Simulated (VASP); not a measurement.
# TiO2 (Rutile): GW quasiparticle gap, part 4 of 4

How does the gap of TiO2 (Rutile) change from the starting functional to GW? The cell is of the rutile type, one of the forms listed for this formula. The start is a cell from a database of measured crystal structures.

VASP 6.6.1, plane waves and PAW; the level of theory is named at each step.

Still holding for the runs below: This run has no spin polarisation, although Ti can carry a moment.

So far, quasiparticle gap on the mesh (eV): step 3 (G0W0, ENCUTGW 70, bands in the sums 88) 3.55; step 5 (G0W0, ENCUTGW 85, bands in the sums 112) 3.45; step 7 (G0W0, ENCUTGW 100, bands in the sums 144) 3.40; step 9 (G0W0, ENCUTGW 120, bands in the sums 192) 3.35.

## (11) G0W0, ENCUTGW 140, bands in the sums 240

This step: G0W0 on PBE, no spin polarisation; plane waves and PAW (Ti_sv_GW, O_GW) (VASP 6.6.1).

ENCUTGW rises to 140 eV and the bands with it, to about the number of plane waves under that cutoff.

Contents of INCAR:

```
SYSTEM = TiO2
PREC = Accurate
ENCUT = 440
ISMEAR = 0
SIGMA = 0.01
LREAL = .FALSE.
GGA = PE
NBANDS = 240
LASPH = .TRUE.
ALGO = EVGW0
NELMGW = 1
ENCUTGW = 140
NOMEGA = 64
PRECFOCK = Fast
NBANDSGW = 32
LWAVE = .FALSE.
LCHARG = .FALSE.
```

Contents of POSCAR:

```
TiO2
1.0
    4.5922000000      0.0000000000      0.0000000000
    0.0000000000      4.5922000000      0.0000000000
    0.0000000000      0.0000000000      2.9574000000
Ti O
2 4
Direct
    0.5000000000      0.5000000000      0.5000000000
    0.0000000000      0.0000000000      0.0000000000
    0.8049600000      0.1950400000      0.5000000000
    0.6950400000      0.6950400000      0.0000000000
    0.1950400000      0.8049600000      0.5000000000
    0.3049600000      0.3049600000      0.0000000000
```

Contents of KPOINTS:

```
Automatic mesh
0
Gamma
4 4 4
0 0 0
```

Potentials, in the order of the species: Ti_sv_GW and O_GW (PBE family, release 64).

Launch:

```console
$ mpirun -np 8 vasp_std
```

The program printed:

```text
[banner, memory and clock lines left out]
running    8 mpi-ranks, on    1 nodes
[...]
[... a notice as in an earlier step ...]

|                                                                             |
|           W    W    AA    RRRRR   N    N  II  N    N   GGGG   !!!           |
|           W    W   A  A   R    R  NN   N  II  NN   N  G    G  !!!           |
|           W    W  A    A  R    R  N N  N  II  N N  N  G       !!!           |
|           W WW W  AAAAAA  RRRRR   N  N N  II  N  N N  G  GGG   !            |
|           WW  WW  A    A  R   R   N   NN  II  N   NN  G    G                |
|           W    W  A    A  R    R  N    N  II  N    N   GGGG   !!!           |
|                                                                             |
|     The default for ENCUTGWSOFT is different in this version of VASP.       |
|     please manually set ENCUTGWSOFT =140 in the INCAR file.                 |
|                                                                             |

[...]
total number of BLAS operations       7239.77 Gflops
NQ=  14    0.2500    0.0000    0.5000,
|.........|.........|.........|.........|.........|.........|.........|.........
[... 15 lines left out ...]
|.........|.........|.........|.........|.........|.........|.........|.........
 performed      22875000 updates of chi_q(r,r)
 total number of BLAS operations      10025.16 Gflops
 resolving degeneracies of screened two electron integrals

 calculate QP shifts <psi_nk| G(iteration)W_0 |psi_nk>: iteration 1
 entering main loop
[key lines of the parts left out:]
E-fermi :   5.7821
```

Run time: 6.5 min. Hardware: 8 MPI ranks of Intel Xeon Platinum 8375C at 2.90GHz (Ice Lake), shared host; peak memory 2.4 GiB.

OUTCAR, selected parts (step 11):

```text
 QP shifts <psi_nk| G(iteration)W_0 |psi_nk>: iteration 1
 for sc-GW calculations column KS-energies equals QP-energies in previous step
 and V_xc(KS)=  KS-energies - (<T + V_ion + V_H > + <T+V_H+V_ion>^1  + <V_x>^1)
 k-point   1 :       0.0000    0.0000    0.0000
  band No.  KS-energies  QP-energies   sigma(KS)   V_xc(KS)     V^pw_x(r,r')   Z            occupation Imag(sigma)
    ...
     21       4.1372       3.8902     -20.8661     -20.5236     -25.3393       0.7212       2.0000       0.2709
     22       4.3940       4.2378     -20.6109     -20.3937     -24.9803       0.7188       2.0000       0.2696
     23       4.3940       4.2378     -20.6109     -20.3937     -24.9803       0.7188       2.0000       0.2696
     24       4.8420       4.6981     -20.3605     -20.1569     -24.8998       0.7067       2.0000       0.2881
     25       6.7222       8.0949     -17.6722     -19.5936     -11.2112       0.7144       0.0000      -0.3228
     26       7.0306       8.3203     -17.4704     -19.2732     -11.2766       0.7154       0.0000      -0.3191
     27       7.2580       8.5825     -18.0023     -19.9102     -11.3917       0.6942       0.0000      -0.3527
     28       7.3492       8.7294     -18.2601     -20.2413     -11.4264       0.6966       0.0000      -0.3584
    ...

[... 1 part as in an earlier step ...]

[... 2 further parts left out ...]
[key lines of the parts left out:]
E-fermi :   5.7821
```

The gap is now 3.332 eV, -22 meV against the GW run before.

## (12) Empty bands

This step: PBE, no spin polarisation; plane waves and PAW (Ti_sv_GW, O_GW) (VASP 6.6.1).

The empty bands are made again, for the run that follows.

Contents of INCAR:

```
SYSTEM = TiO2
PREC = Accurate
ENCUT = 440
ISMEAR = 0
SIGMA = 0.01
LREAL = .FALSE.
GGA = PE
NBANDS = 304
LASPH = .TRUE.
ALGO = Exact
NELM = 1
LWAVE = .TRUE.
LCHARG = .FALSE.
LOPTICS = .TRUE.
NEDOS = 1000
CSHIFT = 0.1
```

POSCAR is that of step 11.

KPOINTS is that of step 11.

Launch:

```console
$ mpirun -np 8 vasp_std
```

The program printed:

```text
[banner, memory and clock lines left out]
running    8 mpi-ranks, on    1 nodes
[...]
[... a notice as in an earlier step ...]

 LDA part: xc-table for (Slater+PW92), standard interpolation
 found WAVECAR, reading the header
  number of bands has changed, file:    30 present:   304
  trying to continue reading WAVECAR, but it might fail
 POSCAR, INCAR and KPOINTS ok, starting setup
[...]
reading WAVECAR
 random initialization beyond band           30
 the WAVECAR file was read successfully
 initial charge from wavefunction
 entering main loop
       N       E                     dE             d eps       ncg     rms          rms(c)
DIA:   1    -0.582075834724E+02   -0.58208E+02    0.00000E+00     0   0.000E+00
   1 F= -.58207583E+02 E0= -.58207583E+02  d E =-.122122E-27
 writing wavefunctions
 optical routines
 imaginary and real dielectric function
 recalculating local potential from charge density
 direction            1
 direction            2
 direction            3
```

Run time: 23 s. Hardware: 8 MPI ranks; peak memory 2 GiB.

Parts of OUTCAR (step 12):

```text
  Total        0.5018788      0.5018788      0.3815841      0.0000000      0.0000000      0.0000000
  in kB       12.8931124     12.8931124      9.8027798      0.0000000      0.0000000      0.0000000
  external PRESSURE =      11.8630016 kB  Pullay stress =       0.0000000 kB

  FREE ENERGIE OF THE ION-ELECTRON SYSTEM (eV)
  ---------------------------------------------------
  free  energy   TOTEN  =       -58.2075834724 eV

  energy  without entropy=      -58.2075834724  energy(sigma->0) =      -58.20758347

[... 2 parts as in an earlier step ...]

[... 2 further parts left out ...]
[key lines of the parts left out:]
E-fermi :   4.9162
```

WAVECAR now holds 304 bands for 48 electrons.

## (13) G0W0, ENCUTGW 165, bands in the sums 304

This step: G0W0 on PBE, no spin polarisation; plane waves and PAW (Ti_sv_GW, O_GW) (VASP 6.6.1).

ENCUTGW rises to 165 eV and the bands with it, to about the number of plane waves under that cutoff.

Contents of INCAR:

```
SYSTEM = TiO2
PREC = Accurate
ENCUT = 440
ISMEAR = 0
SIGMA = 0.01
LREAL = .FALSE.
GGA = PE
NBANDS = 304
LASPH = .TRUE.
ALGO = EVGW0
NELMGW = 1
ENCUTGW = 165
NOMEGA = 64
PRECFOCK = Fast
NBANDSGW = 32
LWAVE = .FALSE.
LCHARG = .FALSE.
```

POSCAR is that of step 12.

KPOINTS is that of step 12.

Launch:

```console
$ mpirun -np 8 vasp_std
```

The program printed:

```text
[banner, memory and clock lines left out]
running    8 mpi-ranks, on    1 nodes
[...]
[... a notice as in an earlier step ...]

|                                                                             |
|           W    W    AA    RRRRR   N    N  II  N    N   GGGG   !!!           |
|           W    W   A  A   R    R  NN   N  II  NN   N  G    G  !!!           |
|           W    W  A    A  R    R  N N  N  II  N N  N  G       !!!           |
|           W WW W  AAAAAA  RRRRR   N  N N  II  N  N N  G  GGG   !            |
|           WW  WW  A    A  R   R   N   NN  II  N   NN  G    G                |
|           W    W  A    A  R    R  N    N  II  N    N   GGGG   !!!           |
|                                                                             |
|     The default for ENCUTGWSOFT is different in this version of VASP.       |
|     please manually set ENCUTGWSOFT =165 in the INCAR file.                 |
|                                                                             |

[...]
total number of BLAS operations      15348.75 Gflops
NQ=  14    0.2500    0.0000    0.5000,
|.........|.........|.........|.........|.........|.........|.........|.........
[... 15 lines left out ...]
|.........|.........|.........|.........|.........|.........|.........|.........
 performed      29324000 updates of chi_q(r,r)
 total number of BLAS operations      21197.55 Gflops
 resolving degeneracies of screened two electron integrals

 calculate QP shifts <psi_nk| G(iteration)W_0 |psi_nk>: iteration 1
 entering main loop
[key lines of the parts left out:]
E-fermi :   5.7821
```

It took 8.7 min on 8 MPI ranks; peak memory 2.9 GiB.

From OUTCAR (step 13):

```text
 QP shifts <psi_nk| G(iteration)W_0 |psi_nk>: iteration 1
 for sc-GW calculations column KS-energies equals QP-energies in previous step
 and V_xc(KS)=  KS-energies - (<T + V_ion + V_H > + <T+V_H+V_ion>^1  + <V_x>^1)
 k-point   1 :       0.0000    0.0000    0.0000
  band No.  KS-energies  QP-energies   sigma(KS)   V_xc(KS)     V^pw_x(r,r')   Z            occupation Imag(sigma)
    ...
     21       4.1372       3.8113     -20.9765     -20.5236     -25.3393       0.7198       2.0000       0.2716
     22       4.3940       4.1608     -20.7188     -20.3937     -24.9803       0.7172       2.0000       0.2708
     23       4.3940       4.1608     -20.7188     -20.3937     -24.9803       0.7172       2.0000       0.2708
     24       4.8420       4.6249     -20.4650     -20.1569     -24.8998       0.7049       2.0000       0.2893
     25       6.7222       8.0116     -17.7866     -19.5936     -11.2112       0.7136       0.0000      -0.3307
     26       7.0306       8.2391     -17.5822     -19.2732     -11.2766       0.7146       0.0000      -0.3259
     27       7.2580       8.5030     -18.1216     -19.9102     -11.3917       0.6961       0.0000      -0.3619
     28       7.3492       8.6404     -18.3820     -20.2413     -11.4264       0.6944       0.0000      -0.3671
    ...

[... 1 part as in an earlier step ...]

[... 2 further parts left out ...]
[key lines of the parts left out:]
E-fermi :   5.7821
```

The gap is now 3.324 eV, -8 meV against the GW run before.

## (14) Empty bands

This step: PBE, no spin polarisation; plane waves and PAW (Ti_sv_GW, O_GW) (VASP 6.6.1).

The empty bands are made again, for the run that follows.

Contents of INCAR:

```
SYSTEM = TiO2
PREC = Accurate
ENCUT = 440
ISMEAR = 0
SIGMA = 0.01
LREAL = .FALSE.
GGA = PE
NBANDS = 376
LASPH = .TRUE.
ALGO = Exact
NELM = 1
LWAVE = .TRUE.
LCHARG = .FALSE.
LOPTICS = .TRUE.
NEDOS = 1000
CSHIFT = 0.1
```

POSCAR is that of step 13.

KPOINTS is that of step 13.

Launch:

```console
$ mpirun -np 8 vasp_std
```

The program printed:

```text
[banner, memory and clock lines left out]
running    8 mpi-ranks, on    1 nodes
[...]
[... a notice as in an earlier step ...]

 LDA part: xc-table for (Slater+PW92), standard interpolation
 found WAVECAR, reading the header
  number of bands has changed, file:    30 present:   376
  trying to continue reading WAVECAR, but it might fail
 POSCAR, INCAR and KPOINTS ok, starting setup
[...]
reading WAVECAR
 random initialization beyond band           30
 the WAVECAR file was read successfully
 initial charge from wavefunction
 entering main loop
       N       E                     dE             d eps       ncg     rms          rms(c)
[... 1 cycle as in an earlier step ...]
   1 F= -.58207583E+02 E0= -.58207583E+02  d E =-.353450E-42
 writing wavefunctions
 optical routines
 imaginary and real dielectric function
 recalculating local potential from charge density
 direction            1
 direction            2
 direction            3
```

Run time: 19 s. Hardware: 8 MPI ranks; peak memory 2 GiB.

OUTCAR, selected parts (step 14):

```text
  Total        0.5018788      0.5018788      0.3815842      0.0000000      0.0000000      0.0000000
  in kB       12.8931123     12.8931123      9.8027801      0.0000000      0.0000000      0.0000000
  external PRESSURE =      11.8630016 kB  Pullay stress =       0.0000000 kB

 POSITION                                       TOTAL-FORCE (eV/Angst)
 -----------------------------------------------------------------------------------
      2.29610      2.29610      1.47870         0.000000      0.000000     -0.000000
      0.00000      0.00000      0.00000         0.000000      0.000000     -0.000000
      3.69654      0.89566      1.47870        -0.071695      0.071695      0.000000
      3.19176      3.19176      0.00000         0.071695      0.071695      0.000000
      0.89566      3.69654      1.47870         0.071695     -0.071695     -0.000000
      1.40044      1.40044      0.00000        -0.071695     -0.071695     -0.000000
 -----------------------------------------------------------------------------------
    total drift:                                0.000000     -0.000000     -0.000000

[... 3 parts as in an earlier step ...]

[... 2 further parts left out ...]
[key lines of the parts left out:]
E-fermi :   4.9361
```

WAVECAR now holds 376 bands for 48 electrons.

## (15) G0W0, ENCUTGW 190, bands in the sums 376

This step: G0W0 on PBE, no spin polarisation; plane waves and PAW (Ti_sv_GW, O_GW) (VASP 6.6.1).

ENCUTGW rises to 190 eV and the bands with it, to about the number of plane waves under that cutoff.

Contents of INCAR:

```
SYSTEM = TiO2
PREC = Accurate
ENCUT = 440
ISMEAR = 0
SIGMA = 0.01
LREAL = .FALSE.
GGA = PE
NBANDS = 376
LASPH = .TRUE.
ALGO = EVGW0
NELMGW = 1
ENCUTGW = 190
NOMEGA = 64
PRECFOCK = Fast
NBANDSGW = 32
LWAVE = .FALSE.
LCHARG = .FALSE.
```

POSCAR is that of step 14.

KPOINTS is that of step 14.

Launch:

```console
$ mpirun -np 8 vasp_std
```

The program printed:

```text
[banner, memory and clock lines left out]
running    8 mpi-ranks, on    1 nodes
[...]
[... a notice as in an earlier step ...]

|                                                                             |
|           W    W    AA    RRRRR   N    N  II  N    N   GGGG   !!!           |
|           W    W   A  A   R    R  NN   N  II  NN   N  G    G  !!!           |
|           W    W  A    A  R    R  N N  N  II  N N  N  G       !!!           |
|           W WW W  AAAAAA  RRRRR   N  N N  II  N  N N  G  GGG   !            |
|           WW  WW  A    A  R   R   N   NN  II  N   NN  G    G                |
|           W    W  A    A  R    R  N    N  II  N    N   GGGG   !!!           |
|                                                                             |
|     The default for ENCUTGWSOFT is different in this version of VASP.       |
|     please manually set ENCUTGWSOFT =190 in the INCAR file.                 |
|                                                                             |

[...]
total number of BLAS operations      29520.38 Gflops
NQ=  14    0.2500    0.0000    0.5000,
|.........|.........|.........|.........|.........|.........|.........|.........
[... 15 lines left out ...]
|.........|.........|.........|.........|.........|.........|.........|.........
 performed      36588000 updates of chi_q(r,r)
 total number of BLAS operations      40346.31 Gflops
 resolving degeneracies of screened two electron integrals

 calculate QP shifts <psi_nk| G(iteration)W_0 |psi_nk>: iteration 1
 entering main loop
[key lines of the parts left out:]
E-fermi :   5.7821
```

Elapsed: 12 min, on 8 MPI ranks; peak memory 3.6 GiB; 1.6 h of CPU time.

From OUTCAR (step 15):

```text
 QP shifts <psi_nk| G(iteration)W_0 |psi_nk>: iteration 1
 for sc-GW calculations column KS-energies equals QP-energies in previous step
 and V_xc(KS)=  KS-energies - (<T + V_ion + V_H > + <T+V_H+V_ion>^1  + <V_x>^1)
 k-point   1 :       0.0000    0.0000    0.0000
  band No.  KS-energies  QP-energies   sigma(KS)   V_xc(KS)     V^pw_x(r,r')   Z            occupation Imag(sigma)
    ...
     21       4.1372       3.7431     -21.0719     -20.5236     -25.3393       0.7189       2.0000       0.2723
     22       4.3940       4.0956     -20.8105     -20.3937     -24.9803       0.7159       2.0000       0.2716
     23       4.3940       4.0956     -20.8105     -20.3937     -24.9803       0.7159       2.0000       0.2716
     24       4.8420       4.5630     -20.5536     -20.1569     -24.8998       0.7035       2.0000       0.2901
     25       6.7222       7.9415     -17.8829     -19.5936     -11.2112       0.7127       0.0000      -0.3362
     26       7.0306       8.1747     -17.6705     -19.2732     -11.2766       0.7138       0.0000      -0.3311
     27       7.2580       8.4275     -18.2220     -19.9102     -11.3917       0.6927       0.0000      -0.3682
     28       7.3492       8.5664     -18.4845     -20.2413     -11.4264       0.6929       0.0000      -0.3736
    ...

[... 1 part as in an earlier step ...]

[... 2 further parts left out ...]
[key lines of the parts left out:]
E-fermi :   5.7821
```

The gap is now 3.318 eV, -6 meV against the GW run before.

## (16) Summary

This step: GW series: G0W0 on PBE; plane waves and PAW (VASP 6.6.1).

Derived from the runs above.

This step gave:

* gap extrapolated to a complete basis: 3.294 eV
* direct gap extrapolated to a complete basis: 3.347 eV

G0W0 on a 4x4x4 mesh; cost is wall time times ranks on a shared host, with the step that makes the empty bands but not the self-consistent start. G0W0 series:

| response cutoff ENCUTGW (eV) | bands | quasiparticle gap (eV) | direct quasiparticle gap (eV) | cost (core minutes) |
| --- | --- | --- | --- | --- |
| 70 | 88 | 3.549 | 3.629 | 26.91 |
| 85 | 112 | 3.449 | 3.519 | 34.15 |
| 100 | 144 | 3.396 | 3.469 | 43.61 |
| 120 | 192 | 3.354 | 3.424 | 43.4 |
| 140 | 240 | 3.333 | 3.397 | 54.25 |
| 165 | 304 | 3.325 | 3.387 | 72.41 |
| 190 | 376 | 3.318 | 3.378 | 98.57 |

## (17) Results

| Item | Value |
| --- | --- |
| G0W0 on PBE, 376 bands, ENCUTGW 190 eV, NOMEGA 64, mesh 4×4×4 | 1.880 → 3.318 eV |
| G0W0 on PBE, 88 bands, ENCUTGW 70 eV, NOMEGA 64, mesh 4×4×4 | 1.880 → 3.549 eV |
| gap at a complete basis (linear in ENCUTGW^-3/2) | 3.29 eV |

What this shows: G0W0 gives a quasiparticle gap of 3.318 eV on the mesh, 1.44 eV over the PBE gap on the same mesh. The steps of the series move the gap by -100, -53, -42, -22, -8, -6 meV; the last costs 1.4 times the one before. The last step lies within a tolerance of 30 meV, picked for this account, and the last two together move the gap by -14 meV. Extrapolated from the last three points to a complete basis, the gap is 3.29 eV, -24 meV from the dearest run. The extrapolation removes the error of the response basis alone, at this mesh, ENCUT and data set. Not tabulated here, as repeats of values shown or as unfit to read for their mesh, reference level or band range: eps2 curves (empty bands); eps1 curves and static values (empty bands); gaps (empty bands).

## Correction: the frequency grid was too coarse

VASP gave no warning about it, but the frequency grid of the run of step 15 is coarse. The input set NOMEGA = 64 and nothing else about the grid, which reaches 406 eV with a spacing of 0.75 eV near 10 eV. A coarse grid also brings a wide broadening, because the default CSHIFT goes as OMEGAMAX/NOMEGA, and that shifts the quasiparticle levels.

The cure is more frequencies, with the end of the grid's dense part (OMEGAMAX) set by hand. CSHIFT is fixed as well, or the broadening would change with every grid. After a fresh ground state and empty bands, the GW step runs with these changes:

```diff
-NOMEGA = 64
+NOMEGA = 768
+MAXMEM = 1400
+OMEGAMAX = 30
+CSHIFT = 0.2
```

MAXMEM only caps each rank's memory. All runs of the test:

| run | NOMEGA | OMEGAMAX (eV) | CSHIFT (eV) | spacing near 10 eV (eV) | gap (eV) | wall time |
| --- | --- | --- | --- | --- | --- | --- |
| first run | 64 | default | default | 0.75 | 3.318 | 12 min |
| the same again | 64 | default | default | 0.75 | 3.319 | 17 min |
| test | 192 | 30 | 0.4 | 0.31 | 3.183 | 19 min |
| test | 192 | 30 | 0.2 | 0.31 | 3.133 | 18 min |
| test | 384 | 30 | 0.2 | 0.15 | 3.185 | 21 min |
| rerun | 768 | 30 | 0.2 | 0.08 | 3.175 | 29 min |

Doubling the grid from 384 to 768 points moves the gap by 11 meV. Halving the broadening from 0.4 to 0.2 eV moves it by 51 meV. So the frequency integration is now good to about 0.05 eV. Differences are taken before rounding. The first run was on 8 MPI ranks of Intel Xeon Platinum 8375C at 2.90GHz (Ice Lake), shared host. The new runs used another build of VASP 6.6.1, on 8 MPI ranks of AMD EPYC (Zen 4) in a virtual machine, shared host.

Each of these GW runs was repeated in this way:

| run | first gap (eV) | rerun (eV) | change (eV) | direct gap (eV) | NOMEGA | last doubling (eV) | wall time, on various hosts |
| --- | --- | --- | --- | --- | --- | --- | --- |
| G0W0 on PBE, 88 bands, ENCUTGW 70 eV | 3.549 | 3.419 | -0.129 | 3.629 → 3.493 | 64 → 384 | +0.005 | 3.1 min (8 ranks) → 3.3 min (8 ranks) |
| G0W0 on PBE, 112 bands, ENCUTGW 85 eV | 3.449 | 3.318 | -0.130 | 3.519 → 3.389 | 64 → 384 | +0.008 | 3.9 min (8 ranks) → 3.3 min (8 ranks) |
| G0W0 on PBE, 144 bands, ENCUTGW 100 eV | 3.396 | 3.260 | -0.136 | 3.469 → 3.338 | 64 → 384 | +0.008 | 5.1 min (8 ranks) → 5.2 min (8 ranks) |
| G0W0 on PBE, 192 bands, ENCUTGW 120 eV | 3.354 | 3.212 | -0.142 | 3.424 → 3.280 | 64 → 384 | +0.008 | 5.1 min (8 ranks) → 4.4 min (8 ranks) |
| G0W0 on PBE, 240 bands, ENCUTGW 140 eV (step 11) | 3.332 | 3.192 | -0.141 | 3.397 → 3.256 | 64 → 768 | +0.002 | 6.5 min (8 ranks) → 6.2 min (16 ranks) |
| G0W0 on PBE, 304 bands, ENCUTGW 165 eV (step 13) | 3.324 | 3.181 | -0.143 | 3.387 → 3.242 | 64 → 768 | -0.007 | 8.7 min (8 ranks) → 13 min (16 ranks) |
| G0W0 on PBE, 376 bands, ENCUTGW 190 eV (step 15) | 3.318 | 3.175 | -0.144 | 3.378 → 3.236 | 64 → 768 | -0.011 | 12 min (8 ranks) → 29 min (8 ranks) |

The coarse grids put every gap too high, by 0.13 to 0.14 eV. The reruns' values replace them. Differences between these gaps change by up to 0.014 eV. The gap extrapolated in ENCUTGW^(-3/2) (from 3 runs) becomes 3.145 eV in place of 3.294 eV. Anything else that rests on VASP's first quasiparticle levels still carries the first grid's error. The reruns keep the bands, response cutoff and k mesh of the first, so they say nothing about convergence in those.

[Lines on the potential files, build, host, timing and source positions are cut from VASP's logs without a mark.]

[Logs are printed without paths, hosts, clocks, repeated set-up lines and the standing remarks that a program may print on its own settings, such as how far it seeks lower states.]

[Hosts, paths, dates, database ids (printed as entryN), source tags and the programs' standing remarks are cut or masked in the printed files.]

[Pressures printed for these runs are not shown converged in the cutoff: they can be off by several GPa and have the wrong sign.]
